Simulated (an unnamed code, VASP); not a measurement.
# HfC (zincblende type (invented)): VASP beside the unnamed code, part 2 of 3

One calculation is typed for both programs; each brings its own data sets. How far apart do they land? The cell is generated by rule, not measured, and may not be a known phase. The cell is taken from a series of runs on this material, whose earlier steps may have relaxed, scaled, displaced or heated it; both programs get it as it stands.

VASP 6.6.1 and the unnamed code.

So far: Starting point; the unnamed code: zone-centre phonons, PBE.

## Step 3: VASP: zone-centre phonons, PBE

Level of this step: PBE; plane waves and PAW (Hf_pv, C); invented cell (VASP).

The same cell, functional and mesh now go to VASP, with its own data sets.

Lines of VASP's logs that name or quote its potential files are left out.

Input file INCAR:

```
SYSTEM = HfC
PREC = Accurate
ENCUT = 600
EDIFF = 1E-08
NELM = 120
ISMEAR = 0
SIGMA = 0.01
LREAL = .FALSE.
ALGO = Normal
GGA = PE
NBANDS = 13
LASPH = .TRUE.
LORBIT = 11
LWAVE = .FALSE.
LCHARG = .FALSE.
ISIF = 2
IBRION = 8
LEPSILON = .TRUE.
GGA_COMPAT = .FALSE.
EFERMI = MIDGAP
KPAR = 2
```

Input file POSCAR:

```
HfC
1.0
    0.0000000000      2.5220998264      2.5220998264
    2.5220998264      0.0000000000      2.5220998264
    2.5220998264      2.5220998264      0.0000000000
Hf C
1 1
Direct
    0.0000000000      0.0000000000      0.0000000000
    0.7500000000      0.7500000000      0.7500000000
```

Input file KPOINTS:

```
Automatic mesh
0
Gamma
12 12 12
0 0 0
```

Potentials, in the order of the species: Hf_pv and C (PBE family, release 64).

Command:

```console
> mpirun -np 2 vasp_std
```

Log:

```text
[banner, memory and clock lines left out]
running    2 mpi-ranks, on    1 nodes
 distrk:  each k-point on    1 cores,    2 groups
 distr:  one band on    1 cores,    1 groups

 POSCAR found type information on POSCAR HfC
 POSCAR found :  2 types and       2 ions
 LDA part: xc-table for (Slater+PW92), standard interpolation
 POSCAR, INCAR and KPOINTS ok, starting setup
 FFT: planning ... GRIDC
 FFT: planning ... GRID_SOFT
 FFT: planning ... GRID
 WAVECAR not read
 entering main loop
       N       E                     dE             d eps       ncg     rms          rms(c)
DAV:   1     0.336242924250E+02    0.33624E+02   -0.80637E+03  1872   0.111E+03
DAV:   2    -0.217291353387E+02   -0.55353E+02   -0.51822E+02  2524   0.221E+02
DAV:   3    -0.241861020801E+02   -0.24570E+01   -0.24446E+01  2380   0.346E+01
DAV:   4    -0.242074345553E+02   -0.21332E-01   -0.21329E-01  2140   0.393E+00
DAV:   5    -0.242076784926E+02   -0.24394E-03   -0.24394E-03  2331   0.381E-01    0.506E+01
DAV:   6    -0.197667175926E+02    0.44410E+01   -0.16615E+01  2027   0.228E+01    0.346E+01
DAV:   7    -0.197675204690E+02   -0.80288E-03   -0.76323E-01  2292   0.633E+00    0.229E+01
DAV:   8    -0.197682801316E+02   -0.75966E-03   -0.91008E-02  2117   0.230E+00    0.797E+00
DAV:   9    -0.197574356035E+02    0.10845E-01   -0.36615E-02  2022   0.105E+00    0.111E+00
DAV:  10    -0.197574127085E+02    0.22895E-04   -0.11676E-03  2346   0.266E-01    0.358E-01
DAV:  11    -0.197574331626E+02   -0.20454E-04   -0.12705E-04  2248   0.909E-02    0.285E-02
DAV:  12    -0.197574320081E+02    0.11545E-05   -0.10917E-05  2142   0.273E-02    0.585E-02
DAV:  13    -0.197574313906E+02    0.61744E-06   -0.60140E-07  2317   0.695E-03    0.371E-03
DAV:  14    -0.197574314378E+02   -0.47123E-07   -0.24460E-08  2162   0.136E-03    0.153E-03
DAV:  15    -0.197574314592E+02   -0.21446E-07   -0.98385E-09  1194   0.799E-04    0.294E-04
DAV:  16    -0.197574314596E+02   -0.35402E-09   -0.10457E-09   976   0.308E-04
   1 F= -.19757431E+02 E0= -.19757431E+02  d E =-.158850E-97
 Linear response reoptimize wavefunctions to high precision
DAV:   1    -0.197574314590E+02    0.57730E-09   -0.89946E-11  1141   0.873E-05
DAV:   2    -0.197574314590E+02    0.93223E-11   -0.12579E-11   956   0.328E-05
 Linear response G [H, r] |phi>, progress :
  Direction:   1
       N       E                     dE             d eps       ncg     rms
RMM:   1    -0.482266193795E+02   -0.48227E+02    0.12686E+03  2050   0.230E+02
 LRF_COMMUTATOR internal error: the vector H(1)-e(1) S(1) |phi(0)> is not orthog
 onal to |phi(0)> (1.077816472518973E-004,1.891209086037071E-014)
RMM:   2    -0.608188249759E+02   -0.12592E+02   -0.24402E+01  3241   0.308E+01
 LRF_COMMUTATOR internal error: the vector H(1)-e(1) S(1) |phi(0)> is not orthog
 onal to |phi(0)> (1.077816472466736E-004,-5.323691520172508E-014)
RMM:   3    -0.608323247080E+02   -0.13500E-01   -0.18562E+00  3904   0.682E+00
RMM:   4    -0.608296202127E+02    0.27045E-02   -0.12027E-01  4265   0.176E+00
RMM:   5    -0.608297046591E+02   -0.84446E-04   -0.20225E-02  4478   0.517E-01
RMM:   6    -0.608297011123E+02    0.35468E-05   -0.26832E-03  4368   0.150E-01
RMM:   7    -0.608296998736E+02    0.12387E-05    0.40046E-04  4483   0.471E-02
RMM:   8    -0.608297039375E+02   -0.40639E-05    0.25971E-03  4296   0.165E-02
RMM:   9    -0.608297034785E+02    0.45894E-06    0.37809E-03  3944   0.691E-03
RMM:  10    -0.608297035662E+02   -0.87695E-07    0.16804E-03  3726   0.274E-03
RMM:  11    -0.608297034327E+02    0.13351E-06    0.73214E-04  3595   0.139E-03
RMM:  12    -0.608297032756E+02    0.15713E-06    0.48671E-04  3127   0.759E-04
RMM:  13    -0.608297036670E+02   -0.39138E-06    0.22526E-04  2666   0.479E-04
RMM:  14    -0.608297034226E+02    0.24437E-06    0.18643E-04  2357   0.358E-04
RMM:  15    -0.608297038124E+02   -0.38980E-06    0.13038E-04  2095   0.306E-04
RMM:  16    -0.608297034036E+02    0.40884E-06    0.13765E-04  1933   0.287E-04
RMM:  17    -0.608297038469E+02   -0.44338E-06    0.11285E-04  1810   0.274E-04
RMM:  18    -0.608297033978E+02    0.44910E-06    0.12029E-04  1710   0.272E-04
RMM:  19    -0.608297038551E+02   -0.45723E-06    0.11395E-04  1610   0.268E-04
 Linear response G [H, r] |phi>, progress :
  Direction:   2
       N       E                     dE             d eps       ncg     rms
RMM:   1    -0.473905365839E+02   -0.47391E+02    0.13530E+03  2054   0.237E+02
 LRF_COMMUTATOR internal error: the vector H(1)-e(1) S(1) |phi(0)> is not orthog
 onal to |phi(0)> (-1.078216319553849E-004,-1.055266984906211E-013)
RMM:   2    -0.561634219349E+02   -0.87729E+01   -0.27619E+01  3278   0.322E+01
 LRF_COMMUTATOR internal error: the vector H(1)-e(1) S(1) |phi(0)> is not orthog
 onal to |phi(0)> (-1.078216318632363E-004,-5.118128143521972E-014)
RMM:   3    -0.561642612465E+02   -0.83931E-03   -0.18956E+00  3859   0.716E+00
RMM:   4    -0.561591540461E+02    0.51072E-02   -0.13202E-01  4309   0.187E+00
[...]
RMM:   6    -0.900768617012E+00    0.84319E-07   -0.44361E-07  3347   0.136E-03
RMM:   7    -0.900768602570E+00    0.14442E-07   -0.95823E-08  2868   0.356E-04
RMM:   8    -0.900768597455E+00    0.51150E-08   -0.96357E-08  2606   0.110E-04
 change of polarisation eV/A/(eV/A) component  2 :    -0.055     1.802     0.188
[...]
RMM:   1    -0.125001251206E+01   -0.12500E+01   -0.82909E+00 16518   0.505E+00
RMM:   2    -0.145651697128E+01   -0.20650E+00   -0.14181E-02 12415   0.755E-01    0.260E+00
RMM:   3    -0.138879714001E+01    0.67720E-01   -0.57190E-02 11547   0.146E+00    0.111E+00
RMM:   4    -0.140423448902E+01   -0.15437E-01   -0.42547E-02 12294   0.134E+00    0.532E-01
RMM:   5    -0.141924081067E+01   -0.15006E-01   -0.12459E-03 12947   0.251E-01    0.196E-01
RMM:   6    -0.142120660874E+01   -0.19658E-02   -0.92760E-05 13103   0.825E-02    0.132E-01
RMM:   7    -0.142153036370E+01   -0.32375E-03    0.91406E-05 12978   0.285E-02    0.236E-02
RMM:   8    -0.142125503979E+01    0.27532E-03    0.56904E-06 13279   0.969E-03    0.407E-02
RMM:   9    -0.142127093738E+01   -0.15898E-04   -0.22720E-06 13161   0.232E-03    0.992E-03
RMM:  10    -0.142125713680E+01    0.13801E-04   -0.46843E-06 13254   0.138E-03    0.135E-02
RMM:  11    -0.142125687535E+01    0.26146E-06    0.19048E-06 14041   0.489E-04    0.602E-03
RMM:  12    -0.142125450291E+01    0.23724E-05   -0.33462E-07 12513   0.122E-04    0.380E-03
RMM:  13    -0.142125149921E+01    0.30037E-05    0.49188E-07 10580   0.180E-04    0.130E-04
RMM:  14    -0.142125166642E+01   -0.16721E-06   -0.25027E-11  4398   0.344E-05    0.149E-04
RMM:  15    -0.142125160352E+01    0.62897E-07    0.52193E-09  2576   0.356E-05    0.520E-05
RMM:  16    -0.142125155672E+01    0.46804E-07   -0.34493E-10  2334   0.370E-05    0.651E-06
 change of polarisation eV/A/(eV/A) component  2 :     0.006     2.715     0.022
 dielectric tensor                  component  2 :     0.033    16.312     0.123
 Linear response to external field, progress :
  Direction:   3
       N       E                     dE             d eps       ncg     rms          rms(c)
RMM:   1    -0.125000542631E+01   -0.12500E+01   -0.82909E+00 16508   0.505E+00
RMM:   2    -0.145651692003E+01   -0.20651E+00   -0.14192E-02 12410   0.755E-01    0.260E+00
RMM:   3    -0.138882037488E+01    0.67697E-01   -0.57422E-02 11540   0.146E+00    0.111E+00
RMM:   4    -0.140416746016E+01   -0.15347E-01   -0.41876E-02 12286   0.134E+00    0.532E-01
RMM:   5    -0.141923908805E+01   -0.15072E-01   -0.12194E-03 12940   0.251E-01    0.196E-01
RMM:   6    -0.142120613334E+01   -0.19670E-02   -0.76428E-05 13100   0.824E-02    0.132E-01
RMM:   7    -0.142153252348E+01   -0.32639E-03    0.74621E-05 12955   0.284E-02    0.236E-02
RMM:   8    -0.142125509793E+01    0.27743E-03    0.64797E-06 13255   0.970E-03    0.408E-02
RMM:   9    -0.142127095733E+01   -0.15859E-04   -0.13894E-06 13150   0.231E-03    0.103E-02
RMM:  10    -0.142125762395E+01    0.13333E-04   -0.43716E-06 13279   0.139E-03    0.135E-02
RMM:  11    -0.142125725831E+01    0.36563E-06    0.18535E-06 14052   0.488E-04    0.598E-03
RMM:  12    -0.142125480207E+01    0.24562E-05    0.21572E-08 12413   0.122E-04    0.377E-03
RMM:  13    -0.142125184818E+01    0.29539E-05    0.45799E-07 10579   0.179E-04    0.128E-04
RMM:  14    -0.142125196790E+01   -0.11973E-06    0.37706E-07  4378   0.347E-05    0.145E-04
RMM:  15    -0.142125194065E+01    0.27251E-07    0.44683E-10  2610   0.360E-05    0.514E-05
RMM:  16    -0.142125190581E+01    0.34839E-07    0.36470E-10  2349   0.373E-05    0.648E-06
 change of polarisation eV/A/(eV/A) component  3 :     0.012     0.003     2.715
 dielectric tensor                  component  3 :     0.067     0.015    16.312
 Linear response DOF=           2
 Linear response progress:
  Degree of freedom:   1/  2
       N       E                     dE             d eps       ncg     rms          rms(c)
RMM:   1    -0.220006815178E+00   -0.22001E+00    0.38647E+00  7626   0.128E+01
RMM:   2    -0.218002002845E+00    0.20048E-02   -0.36254E-02 11211   0.143E+00    0.914E-01
RMM:   3    -0.217335606161E+00    0.66640E-03   -0.11965E-03 14710   0.191E-01    0.497E-01
RMM:   4    -0.216738833331E+00    0.59677E-03   -0.16001E-04 15518   0.893E-02    0.173E-01
RMM:   5    -0.216535112314E+00    0.20372E-03   -0.18301E-05 16141   0.325E-02    0.300E-02
RMM:   6    -0.216523771685E+00    0.11341E-04   -0.35215E-06 15241   0.121E-02    0.162E-02
RMM:   7    -0.216522480742E+00    0.12909E-05   -0.27446E-06 16992   0.310E-03    0.152E-02
RMM:   8    -0.216517430258E+00    0.50505E-05    0.13841E-06 15055   0.157E-03    0.565E-04
RMM:   9    -0.216517226608E+00    0.20365E-06    0.86730E-07 17553   0.586E-04    0.138E-03
RMM:  10    -0.216517708068E+00   -0.48146E-06   -0.27582E-07 16087   0.185E-04    0.125E-04
RMM:  11    -0.216517774666E+00   -0.66597E-07   -0.10821E-07 17833   0.669E-05    0.292E-05
RMM:  12    -0.216517833801E+00   -0.59135E-07    0.46053E-08 16563   0.313E-05    0.428E-05
RMM:  13    -0.216517839233E+00   -0.54319E-08    0.55865E-08 16823   0.137E-05    0.347E-05
 first order change of Fermi-energy  -0.16399E-03
 force on displaced ion       1 direction 1 : -12.168   0.000   0.000
 Born effective charge ion    1 direction 1 :   4.065   0.000   0.000
 Linear response progress:
  Degree of freedom:   2/  2
       N       E                     dE             d eps       ncg     rms          rms(c)
RMM:   1    -0.123259149584E+00   -0.12326E+00    0.73554E-02 16536   0.201E+00
RMM:   2    -0.123480894974E+00   -0.22175E-03   -0.28894E-03 11766   0.332E-01    0.907E-01
RMM:   3    -0.123438835190E+00    0.42060E-04   -0.13544E-03 10767   0.213E-01    0.489E-01
RMM:   4    -0.124600717340E+00   -0.11619E-02   -0.91023E-04 11266   0.177E-01    0.645E-02
RMM:   5    -0.124415831358E+00    0.18489E-03   -0.38102E-05 12525   0.378E-02    0.246E-02
RMM:   6    -0.124405252628E+00    0.10579E-04   -0.22297E-06 13052   0.860E-03    0.810E-03
RMM:   7    -0.124392673799E+00    0.12579E-04   -0.22057E-07 12875   0.330E-03    0.247E-03
RMM:   8    -0.124394051283E+00   -0.13775E-05   -0.22403E-08 13473   0.702E-04    0.539E-04
RMM:   9    -0.124393649510E+00    0.40177E-06   -0.43867E-09 13219   0.234E-04    0.207E-04
RMM:  10    -0.124393613374E+00    0.36136E-07   -0.35978E-09 13834   0.625E-05    0.121E-04
RMM:  11    -0.124393709592E+00   -0.96218E-07   -0.64019E-09 13375   0.286E-05    0.215E-05
RMM:  12    -0.124393693701E+00    0.15891E-07    0.10100E-09 13482   0.640E-06    0.120E-05
RMM:  13    -0.124393697997E+00   -0.42952E-08   -0.24107E-09 10138   0.190E-06    0.106E-06
 first order change of Fermi-energy   0.18143E-03
 force on displaced ion       2 direction 1 : -12.167  -0.000  -0.000
 Born effective charge ion    2 direction 1 :  -4.063   0.000   0.000
 Born effective charges drift removed
 Linear response finished
```

## Rerun: too coarse a k mesh for the dielectric tensor

The dielectric tensor of VASP's phonon run in step 3 comes from a 12×12×12 mesh. It converges far more slowly with the k mesh than the energy does, because the transitions with the least energy weigh most and often lie in a small part of the zone. VASP doesn't warn of that, so only denser meshes can show it.

The rerun has a denser mesh (without the modes, to save time). Changes to INCAR:

```diff
-IBRION = 8
-KPAR = 2
+KPAR = 4
```

KPOINTS:

```
Automatic mesh
0
Gamma
24 24 24
0 0 0
```

KPAR shares the k points among the ranks. The runs of the test:

| run | k mesh | ε∞ xx |
| --- | --- | --- |
| first run | 12×12×12 | 16.312 |
| the same again | 12×12×12 | 16.312 |
| test | 18×18×18 | 16.934 |
| rerun | 24×24×24 | 17.035 |

The last two rows agree within 0.102 in ε∞, so these results are converged in this setting to about that. The first run was on 2 MPI ranks of Intel Xeon 6975P-C (Granite Rapids), shared host. The new runs used another build of VASP 6.6.1, on 4 MPI ranks of AMD EPYC (Zen 4) in a virtual machine, shared host.

ε∞ xx goes from 16.312 to 17.035 (+4.4 %). The new values replace the first ones. The other numbers above are still those of the first settings.

(Continued in part 3 of 3.)

[Lines on the potential files, build, host, timing and source positions are cut from VASP's logs without a mark.]

[Logs are printed without paths, hosts, clocks, repeated set-up lines and the standing remarks that a program may print on its own settings, such as how far it seeks lower states.]

[Hosts, paths, dates, database ids (printed as entryN), source tags and the programs' standing remarks are cut or masked in the printed files.]
